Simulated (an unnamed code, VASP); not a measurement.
# MgHgO2: VASP beside the unnamed code

```
CELL_PARAMETERS angstrom
3.38785 0.00000 0.00000
0.00000 3.38785 0.00000
0.00000 0.00000 5.03950
ATOMIC_POSITIONS crystal
Mg 0.00000 0.00000 0.00000
O 0.00000 0.50000 0.20232
O 0.50000 0.00000 0.79768
Hg 0.50000 0.50000 0.50000
```

Alike in both runs: task single point; functional PBE; k mesh 6 × 6 × 4; occupations fermi-dirac, width 0.02 eV; no spin polarisation.

```csv
,VASP,unnamed code
version,VASP 6.6.1,unnamed code
potentials or method,"VASP PAW PBE potentials, release 64 (Mg_sv, O, Hg_sv_GW)","plane waves, PAW"
plane-wave cutoff (eV),600,420
valence electrons in the cell,42,42
```

The unnamed code gave:

```
rms of the force components (eV/Å) : 0.027
```

Q: Which values does VASP return?

A: rms of the force components (eV/Å): 0.019.

The functional is the same, so the differences come from potentials, cutoffs and numerics.

Spin-orbit coupling is off throughout. Noted on VASP's run: the cutoff is short for stress, so the pressure is rough.

Follow-up:

A setting needs another look in the VASP run above. ENCUT = 600 eV leaves little margin over the default cutoff (ENMAX) of the Mg_sv potential. An incomplete basis shows most in the stress, where it acts as a false pressure (Pulay stress), and so also in a relaxed cell. The usual choice for stresses is about 1.3 times the largest ENMAX.

The run was repeated with this line in the INCAR, and nothing else changed:

```
ENCUT = 650
```

|  | first run | second run |
| --- | --- | --- |
| pressure (GPa) | 3.86 | 3.65 |
| largest force on an atom (eV/Å) | 0.047 | 0.046 |

With the change the pressure falls by 0.21 GPa. As far as this setting goes, the second run's values are the better ones. The other settings and the input cell are as before, and weren't tested.

Both runs used VASP 6.6.1, the later one in a build with local bug fixes that don't change this comparison.

The programs were launched with these commands:

- VASP: `mpirun -np 1 vasp_std > vasp.out`
- unnamed code: `dft run input.yaml --threads 4 --pin off --max-ram 3686MiB --backend cpu --events-out ev --progress --plain --runs-dir out`
